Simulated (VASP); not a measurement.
## GW-BSE spectrum of PbSe (Clausthalite)

Aim: the optical spectrum of PbSe (Clausthalite) with the electron-hole interaction. The cell is of the rock-salt type, one of the forms listed for this formula, which need not be the common one. The start is a cell from a database of measured crystal structures.

Program: VASP 6.6.1. Level of theory: LDA; plane waves and PAW (Pb_d_GW, Se_GW), in the first sound run; inputs show where later runs differ. Results are calculated unless marked as measured.

Experimental background.

For PbSe, cubic rock salt (undoped, melt-grown polycrystalline PbSe, 300 K), “Multiple valence bands convergence and strong phonon scattering lead to high thermoelectric performance in p-type PbSe” (2022, pmc:9296461) gives, by infrared diffuse reflectance: band gap (optical gap from Kubelka-Munk analysis) about 0.24 eV [optical gap from Kubelka-Munk diffuse reflectance of a polycrystalline sample …].

This is a report of a sequence of runs, with most program output left out.

## Step 1: The structure

Symmetry: Fm-3m, No. 225, cubic system. The conventional cell has a = 6.121 Å, b = 6.121 Å, c = 6.121 Å, α = 90.00°, β = 90.00°, γ = 90.00°. Nearest to Pb lie 6 Se at 3.06 Å. Se has 6 Pb at 3.06 Å nearest. Farther neighbours and most contacts between anions are not listed.

## Step 2: Ground state

The orbitals come from a self-consistent LDA run with a tight EDIFF and a narrow smearing. KPOINTS_OPT adds the bands along a path, which shows whether the mesh holds the band edges.

Input file INCAR:

```
SYSTEM = PbSe
PREC = Accurate
ENCUT = 300
EDIFF = 1E-08
NELM = 100
ISMEAR = 0
SIGMA = 0.01
LREAL = .FALSE.
ALGO = Normal
GGA = CA
NBANDS = 17
LORBIT = 11
LWAVE = .TRUE.
LCHARG = .FALSE.
KPAR = 8
```

Input file POSCAR:

```
PbSe
1.0
    0.0000000000      3.0606500000      3.0606500000
    3.0606500000      0.0000000000      3.0606500000
    3.0606500000      3.0606500000      0.0000000000
Pb Se
1 1
Direct
    0.0000000000      0.0000000000      0.0000000000
    0.5000000000      0.5000000000      0.5000000000
```

Input file KPOINTS:

```
Automatic mesh
0
Gamma
6 6 6
0 0 0
```

Input file KPOINTS_OPT:

```
Line mode
12
Line-mode
Reciprocal
  0.00000000   0.00000000   0.00000000 GAMMA
  0.50000000   0.00000000   0.50000000 X

  0.50000000   0.00000000   0.50000000 X
  0.50000000   0.25000000   0.75000000 W

  0.50000000   0.25000000   0.75000000 W
  0.37500000   0.37500000   0.75000000 K

  0.37500000   0.37500000   0.75000000 K
  0.00000000   0.00000000   0.00000000 GAMMA

  0.00000000   0.00000000   0.00000000 GAMMA
  0.50000000   0.50000000   0.50000000 L

  0.50000000   0.50000000   0.50000000 L
  0.62500000   0.25000000   0.62500000 U

  0.62500000   0.25000000   0.62500000 U
  0.50000000   0.25000000   0.75000000 W

  0.50000000   0.25000000   0.75000000 W
  0.50000000   0.50000000   0.50000000 L

  0.50000000   0.50000000   0.50000000 L
  0.37500000   0.37500000   0.75000000 K

  0.62500000   0.25000000   0.62500000 U
  0.50000000   0.00000000   0.50000000 X
```

PAW data sets: Pb_d_GW and Se_GW (LDA family, release 64).

Command:

```sh
> mpirun -np 8 vasp_std
```

Wall time 19 s (8 MPI ranks of AMD EPYC 7571, shared host); peak memory 1 GiB; 1.9 min of CPU time.

Numbers from this step:

```yaml
free_energy_toten: -9.443 eV
fermi_energy: 3.134 eV
pressure: -2.638 GPa
least_gap_on_mesh_and_path: 0.1570 eV
least_direct_gap_on_mesh_and_path: 0.1570 eV
```

The highest empty bands on the path are converged less tightly, to about 0.1 eV. Electronic bands along the path, in eV, zero at the valence-band top; v1 is the highest filled band, c1 the lowest empty one:

```
          point     v4     v3     v2     v1    c1    c2    c3    c4
              Γ  -6.39  -1.87  -1.87  -1.87  4.60  4.60  4.60  6.48
0.55 of the way  -7.51  -2.71  -2.71  -2.07  2.69  4.32  4.74  4.74
              X  -7.45  -5.02  -3.25  -3.25  3.62  5.50  5.50  5.94
0.55 of the way  -7.84  -4.78  -3.64  -2.09  3.49  4.11  5.56  6.14
              W  -8.08  -4.26  -4.26  -0.78  1.78  4.86  4.86  7.64
0.45 of the way  -8.09  -4.50  -3.72  -1.31  2.33  4.42  5.19  6.59
              K  -8.10  -4.61  -2.73  -2.42  3.31  3.93  5.34  5.74
0.45 of the way  -8.01  -3.07  -1.37  -0.39  1.01  1.99  4.15  7.26
              Γ  -6.39  -1.87  -1.87  -1.87  4.60  4.60  4.60  6.48
0.45 of the way  -7.46  -1.73  -1.73  -1.17  2.31  3.02  3.02  6.34
              L  -8.86  -1.45  -1.45   0.00  0.16  1.60  1.60  8.42
0.45 of the way  -8.65  -3.01  -1.95  -1.26  1.54  2.39  3.59  7.52
              U  -8.10  -4.61  -2.73  -2.42  3.31  3.93  5.34  5.74
0.45 of the way  -8.09  -4.53  -3.56  -1.50  2.52  4.33  5.24  6.38
              W  -8.08  -4.26  -4.26  -0.78  1.78  4.86  4.86  7.64
0.45 of the way  -8.48  -3.43  -3.10  -0.82  1.35  3.60  4.22  7.50
              L  -8.86  -1.45  -1.45   0.00  0.16  1.60  1.60  8.42
0.55 of the way  -8.57  -3.39  -2.10  -1.51  1.90  2.66  4.05  7.21
              K  -8.10  -4.61  -2.73  -2.42  3.31  3.93  5.34  5.74
      jump to U  -8.10  -4.61  -2.73  -2.42  3.31  3.93  5.34  5.74
0.55 of the way  -7.64  -4.93  -3.14  -3.05  3.76  5.08  5.26  5.80
              X  -7.45  -5.02  -3.25  -3.25  3.62  5.50  5.50  5.94
```

Of the projections kept (Pb, Se), the largest for each band there, as a share of the weight inside these atoms' spheres; weight between the spheres isn't counted:

| point | v4 | v3 | v2 | v1 | c1 | c2 | c3 | c4 |
| --- | --- | --- | --- | --- | --- | --- | --- | --- |
| Γ | Pb 0.67 | Se 0.84 | Se 0.84 | Se 0.84 | Pb 0.83 | Pb 0.83 | Pb 0.83 | Se 0.52 |
| X | Pb 0.92 | Se 0.64 | Se 0.73 | Se 0.73 | Pb 0.57 | Pb 0.59 | Pb 0.59 | Se 0.67 |
| W | Pb 0.95 | Se 0.67 | Se 0.67 | Se 0.79 | Pb 0.86 | Se 0.69 | Se 0.69 | Pb 0.74 |
| K | Pb 0.94 | Se 0.65 | Se 0.76 | Se 0.59 | Se 0.54 | Pb 0.63 | Se 0.67 | Pb 0.76 |
| Γ | Pb 0.67 | Se 0.84 | Se 0.84 | Se 0.84 | Pb 0.83 | Pb 0.83 | Pb 0.83 | Se 0.52 |
| L | Pb 0.90 | Se 0.94 | Se 0.94 | Se 0.57 | Pb 0.68 | Pb 0.92 | Pb 0.92 | Se 0.75 |

The cell has a gap of 0.157 eV on mesh and path and a pressure of -2.6 GPa, which holds the misfit of the given cell and coordinates with this functional, and any error of cutoff, mesh and data sets. Spin-orbit coupling is left out, which can shift or reorder these edges.

(Continued.)

[Lines on the potential files, build, host, timing and source positions are cut from VASP's logs without a mark.]

[Logs are printed without paths, hosts, clocks, repeated set-up lines and the standing remarks that a program may print on its own settings, such as how far it seeks lower states.]

[Hosts, paths, dates, database ids (printed as entryN), source tags and the programs' standing remarks are cut or masked in the printed files.]

[Pressures printed for these runs are not shown converged in the cutoff: they can be off by several GPa and have the wrong sign.]

[In band tables of VASP the shares of atoms and orbitals are scaled to a sum of 1 inside the atoms' spheres.]
